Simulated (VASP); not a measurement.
# GaAs (F-43m) in VASP: G0W0 quasiparticle levels with PBEsol

Aim: the G0W0 quasiparticle levels of GaAs with PBEsol.

All numbers are computed with VASP 6.6.1; they aren't measurements. Logs are shortened: lines on timing, memory, paths and dates and some standing lists are left out, and cuts for length are marked.

### Step 1. The cell of the first run

It takes space group F-43m (No. 216, cubic). Conventional cell: a = 5.654 Å, b = 5.654 Å, c = 5.654 Å, α = 90.00°, β = 90.00°, γ = 90.00°. Within 3.2 Å of Ga (site symmetry -43m) lie 4 As at 2.45 Å. As (site symmetry -43m) has 4 Ga at 2.45 Å within 3.2 Å.

### Step 2. G0W0 quasiparticle levels, PBEsol

POSCAR

```
GaAs
1.0
    0.0000000000      2.8268500000      2.8268500000
    2.8268500000      0.0000000000      2.8268500000
    2.8268500000      2.8268500000      0.0000000000
Ga As
1 1
Direct
    0.0000000000      0.0000000000      0.0000000000
    0.2500000000      0.2500000000      0.2500000000
```

INCAR.step1

```
SYSTEM = GaAs
  PREC = Accurate
  ENCUT = 500
  EDIFF = 1E-8
  ISMEAR = 0
  SIGMA = 0.01
  LREAL = .False.
  LASPH = .True.
  NELM = 100
  ALGO = Normal
  LWAVE = .True.
  LCHARG = .False.
  GGA = PS
```

INCAR.step2

```
SYSTEM = GaAs
  PREC = Accurate
  ENCUT = 500
  EDIFF = 1E-8
  ISMEAR = 0
  SIGMA = 0.01
  LREAL = .False.
  LASPH = .True.
  NELM = 1
  ALGO = Exact
  LWAVE = .True.
  LCHARG = .False.
  GGA = PS
  NBANDS = 53
  LOPTICS = .True.
  ISTART = 1
```

INCAR.step3

```
SYSTEM = GaAs
  PREC = Accurate
  ENCUT = 500
  EDIFF = 1E-8
  ISMEAR = 0
  SIGMA = 0.01
  LREAL = .False.
  LASPH = .True.
  ALGO = EVGW0
  LWAVE = .False.
  LCHARG = .False.
  GGA = PS
  NELMGW = 1
  NBANDS = 53
  ENCUTGW = 80.0
  NOMEGA = 48
  PRECFOCK = Fast
  ISTART = 1
  NBANDSGW = 17
```

KPOINTS

```
regular mesh
0
Gamma
  4 4 4
  0 0 0
```

Potentials or basis: VASP PAW PBE potentials, release 64 (Ga_d_GW, As_GW).

Command:

```
> cat potpaw_PBE.64/Ga_d_GW/POTCAR potpaw_PBE.64/As_GW/POTCAR > POTCAR
> cp INCAR.step1 INCAR
> mpirun -np 1 vasp_std > vasp.out
> cp INCAR.step2 INCAR
> mpirun -np 1 vasp_std > vasp.out
> cp INCAR.step3 INCAR
> mpirun -np 1 vasp_std > vasp.out
```

OUTCAR:

```text
SYSTEM = GaAs
   PREC = Accurate
   ENCUT = 500
   EDIFF = 1E-8
   ISMEAR = 0
   LREAL = .False.
   LASPH = .True.
   GGA = PS
   NELMGW = 1
   ENCUTGW = 80.0
   PRECFOCK = Fast
   ISTART = 1

 ion  position               nearest neighbor table
   1  0.000  0.000  0.000-   2 2.45   2 2.45   2 2.45   2 2.45
   2  0.250  0.250  0.250-   1 2.45   1 2.45   1 2.45   1 2.45

  LATTYP: Found a face centered cubic cell.
 ALAT       =     5.6537000000

  Lattice vectors:

 A1 = (   0.0000000000,   2.8268500000,   2.8268500000)
 A2 = (   2.8268500000,   0.0000000000,   2.8268500000)
 A3 = (   2.8268500000,   2.8268500000,   0.0000000000)

Analysis of symmetry for initial positions (statically):
=====================================================================
 Subroutine PRICEL returns:
 Original cell was already a primitive cell.

 Routine SETGRP: Setting up the symmetry group for a
 face centered cubic supercell.

 Subroutine GETGRP returns: Found 24 space group operations
 (whereof 24 operations were pure point group operations)
 out of a pool of 48 trial point group operations.

The static configuration has the point symmetry T_d .

Analysis of symmetry for dynamics (positions and initial velocities):
=====================================================================
 Subroutine PRICEL returns:
 Original cell was already a primitive cell.

 Routine SETGRP: Setting up the symmetry group for a
 face centered cubic supercell.

 Subroutine GETGRP returns: Found 24 space group operations
 (whereof 24 operations were pure point group operations)
 out of a pool of 48 trial point group operations.

The dynamic configuration has the point symmetry T_d .

 Subroutine INISYM returns: Found 24 space group operations
 (whereof 24 operations are pure point group operations),
 and found     1 'primitive' translations

----------------------------------------------------------------------------------------

                                     Primitive cell

  volume of cell :      45.1792

  direct lattice vectors                    reciprocal lattice vectors
[... 46 lines left out ...]
  0.500000  0.000000  0.000000      4.000000
  0.250000  0.250000  0.000000      6.000000
  0.500000  0.250000  0.000000     24.000000
 -0.250000  0.250000  0.000000     12.000000
  0.500000  0.500000  0.000000      3.000000
 -0.250000  0.500000  0.250000      6.000000
   k-points           NKPTS =      8   k-points in BZ     NKDIM =     64   number of bands    NBANDS=     53
   number of dos      NEDOS =    301   number of ions     NIONS =      2
   total plane-waves  NPLWV =  27000
   dimension x,y,z NGX =    30 NGY =   30 NGZ =   30
   dimension x,y,z NGXF=    60 NGYF=   60 NGZF=   60
   ions per type =               1   1
   NGX,Y,Z   is equivalent  to a cutoff of  12.48, 12.48, 12.48 a.u.
   NGXF,Y,Z  is equivalent  to a cutoff of  24.95, 24.95, 24.95 a.u.
 SYSTEM =  GaAs
   PREC   = accura    normal or accurate (medium, high low for compatibility)
   ISTART =      1    job   : 0-new  1-cont  2-samecut
   ICHARG =      0    charge: 1-file 2-atom 10-const
   ISPIN  =      1    spin polarized calculation?
   LNONCOLLINEAR =      F non collinear calculations
   LSORBIT =      F    spin-orbit coupling
   LASPH  =      T    aspherical Exc in radial PAW
   ENCUT  =  500.0 eV  36.75 Ry    6.06 a.u.   7.29  7.29  7.29*2*pi/ulx,y,z
   NELM   =     60;   NELMIN=  2; NELMDL=  0     # of ELM steps
   EDIFF  = 0.1E-07   stopping-criterion for ELM
   LREAL  =      F    real-space projection
   EDIFFG = 0.1E-06   stopping-criterion for IOM
   NSW    =      0    number of steps for IOM
   IBRION =     -1    ionic relax: 0-MD 1-quasi-New 2-CG
   NFREE  =      0    steps in history (QN), initial steepest desc. (CG)
   ISIF   =      0    stress and relaxation
   ISYM   =      3    0-nonsym 1-usesym 2-fastsym
   POTIM  = 0.5000    time-step for ionic-motion
   TEBEG  =    0.0;   TEEND  =   0.0 temperature during run
   PSTRESS=    0.0 pullay stress
   NELECT =      18.0000    total number of electrons
   NUPDOWN=      -1.0000    fix difference up-down
   EMIN   =  10.00;   EMAX   =-10.00  energy-range for DOS
   EFERMI =   0.00;   METHOD = LEGACY
   ISMEAR =     0;   SIGMA  =   0.01  broadening in eV -4-tet -1-fermi 0-gaus
   EFERMI_NEDOS =   21; number of points for ismear=-14 and -15
   IALGO  =     38    algorithm
   IMIX   =      4    mixing-type and parameters
     AMIX     =   0.40;   BMIX     =  1.00
     AMIX_MAG =   1.60;   BMIX_MAG =  1.00
  volume/ion in A,a.u.               =      22.59       152.44
  Fermi-wavevector in a.u.,A,eV,Ry     =   1.204628  2.276417 19.743799  1.451128
  Thomas-Fermi vector in A             =   2.340347
   LORBIT       =      0    0 simple, 1 ext, 2 COOP (PROOUT), +10 PAW based schemes
   GGA     = PS    functional components
   LHFCALC =     T    Hartree Fock is set to
   PRECFOCK=fast      Normal, Fast or Accurate (Low or Medium for compatibility)
   ENCUT4O =  -1.0   cutoff for four orbital integrals eV
   NKREDX  =     1    reduce k-point grid by
   NKREDY  =     1    reduce k-point grid by
   NKREDZ  =     1    reduce k-point grid by
   AEXX    =    1.0000 exact exchange contribution
   HFSCREEN=    0.0000 screening length (either q_TF or 0.3 A-1)
   HFSCREENC=   0.0000 screening length for correlation (either q_TF or 0.3 A-1)
   ENCUTFOCK=  -1.0 apply spherical cutoff to Coloumb kernel
   IVDW    =     0    specifies the selected vdW correction
   LEPSILON=     F    determine dielectric tensor
   LRPA    =     F    only Hartree local field effects (RPA)
   LRPAFORCE           =     F    calculate RPA forces
   ENCUTGW             =  80.0    cutoff for response function in eV
   ENCUTGWSOFT         =  64.0    soft cutoff for Coulomb kernel in GW response function in eV
   ENCUTLF             =  -1.0    cutoff for local field effects
   NELMGW              =     1    number of iterations in solving QP/BSE equation
   NELMHF              =     1    number of iterations in the inner HF iteration
   NKREDLFX            =     1    NKREDLFY  =   1   NKREDLFZ  =   1
 non-spin polarized calculation
 Gauss-broadening in eV      SIGMA  =   0.01
  energy-cutoff  :      500.00
  volume of cell :       45.18
 maximum number of plane-waves:      1174
 NGX is ok and might be reduce to    30
  NGX = 18; NGY = 18; NGZ = 18
   NGX = 15   NGY = 15   NGZ = 15
 maximum number of plane-waves:        80
 NGX is ok and might be reduce to    14

 QP shifts <psi_nk| G(iteration)W_0 |psi_nk>: iteration 1
 for sc-GW calculations column KS-energies equals QP-energies in previous step
 and V_xc(KS)=  KS-energies - (<T + V_ion + V_H > + <T+V_H+V_ion>^1  + <V_x>^1)

 k-point   1 :       0.0000    0.0000    0.0000
  band No.  KS-energies  QP-energies   sigma(KS)   V_xc(KS)     V^pw_x(r,r')   Z            occupation Imag(sigma)

      1     -11.0682     -14.0344     -26.0549     -21.6762     -35.0342       0.6774       2.0000       0.2874
      2     -11.0682     -14.0344     -26.0549     -21.6762     -35.0342       0.6774       2.0000       0.2874
      3     -11.0682     -14.0344     -26.0549     -21.6762     -35.0342       0.6774       2.0000       0.2874
      4     -10.9898     -13.9824     -26.1851     -21.7767     -35.1385       0.6788       2.0000       0.2535
      5     -10.9898     -13.9824     -26.1851     -21.7767     -35.1385       0.6788       2.0000       0.2535
      6      -8.9881      -9.0986     -11.4165     -11.2436     -18.0822       0.6394       2.0000       1.0134
[... 143 lines left out ...]
      3     -11.0237     -14.0111     -26.1474     -21.7514     -35.1282       0.6796       2.0000       0.2794
      4     -11.0007     -13.9914     -26.1613     -21.7573     -35.1176       0.6791       2.0000       0.2565
      5     -10.9856     -13.9798     -26.1843     -21.7808     -35.1454       0.6800       2.0000       0.2532
      6      -6.3946      -6.5349     -12.7546     -12.5507     -18.6007       0.6880       2.0000       0.7535
[... 9 lines left out ...]
     16      16.9469      17.3339      -9.1648      -9.6804      -3.3887       0.7506       0.0000      -0.6828
     17      17.3691      17.8532      -9.4786     -10.1299      -3.5732       0.7433       0.0000      -0.6887
```

OUTCAR.step1:

```text
SYSTEM = GaAs
   PREC = Accurate
   ENCUT = 500
   EDIFF = 1E-8
   ISMEAR = 0
   LREAL = .False.
   LASPH = .True.
[... 330 lines left out ...]
      0.00000      0.00000      0.00000        -0.000000      0.000000      0.000000
      1.41342      1.41342      1.41342         0.000000     -0.000000     -0.000000
 -----------------------------------------------------------------------------------
    total drift:                                0.000004      0.000004      0.000004

  FREE ENERGIE OF THE ION-ELECTRON SYSTEM (eV)
  ---------------------------------------------------
  free  energy   TOTEN  =        -8.9018810534 eV

  energy  without entropy=       -8.9018810534  energy(sigma->0) =       -8.90188105
```

OUTCAR.step2:

```text
SYSTEM = GaAs
   PREC = Accurate
   ENCUT = 500
   EDIFF = 1E-8
[... 730 lines left out ...]
  --------------------------------------------------------------------------------------------------------------
     0.00000   195.02500   195.02500   195.02500     0.00000    -0.00000     0.00000
     0.80846   -45.42860   -45.42860   -45.42860     0.00000    -0.00000     0.00000
     1.61692    39.78282    39.78282    39.78282     0.00000    -0.00000     0.00000
     2.42538   -28.09507   -28.09507   -28.09507    -0.00000     0.00000    -0.00000
     3.23384    15.08747    15.08747    15.08747    -0.00000     0.00000     0.00000
     4.04230     7.25320     7.25320     7.25320     0.00000     0.00000     0.00000
[... 92 lines left out ...]
    79.22916     0.92525     0.92525     0.92525    -0.00000     0.00000    -0.00000
    80.03762     0.92704     0.92704     0.92704    -0.00000     0.00000    -0.00000
```

It took 3.6 min on 1 thread of Intel Xeon 8259CL, shared host; peak memory 0.43 GiB.

Results:

| Quantity | Value |
| --- | --- |
| Quasiparticle gap | 1.39 eV |
| Least direct quasiparticle gap | 1.39 eV |
| Band gap of the starting levels on the mesh | 0.43 eV |
| Least direct gap of the starting levels on the mesh | 0.43 eV |

Caveat: the k points lie up to 0.48 Å⁻¹ apart; screening cutoff and mesh are small and nothing is extrapolated, so the quasiparticle values aren't converged.

Checking the settings:

There is a warning in the output of the VASP run above:

```
Automatic setting of frequency mesh for GW failed. Frequency mesh
properly not suitable for determining QP energies. Consider
increasing number of kpoints.
```

The frequency grid, with NOMEGA = 48 and OMEGAMAX left to VASP, is too coarse for a Kohn–Sham gap of 0.43 eV. The warning speaks of k-points, but it appears when OMEGAMAX/NOMEGA is more than about half the Kohn–Sham gap, and a denser frequency grid ends it on the same k mesh.

The run was repeated with these lines in the INCAR, all else as before:

```
NOMEGA = 160
OMEGAMAX = 30
```

The warning no longer appears. A third run, with NOMEGA = 256, tests whether that is enough.

|  | first run | second run | third run |
| --- | --- | --- | --- |
| quasiparticle gap (eV) | 1.39 | 1.38 | 1.37 |

Here the coarse grid did little harm: the three gaps lie within 0.02 eV. That could only be known by checking. The k mesh, the bands and the response cutoff are unchanged, so this says nothing about their convergence.

All runs used VASP 6.6.1, the later ones in a build with local bug fixes that don't change this comparison. The second took 63 s on one core of an Intel Xeon 6975P-C, on a shared host.
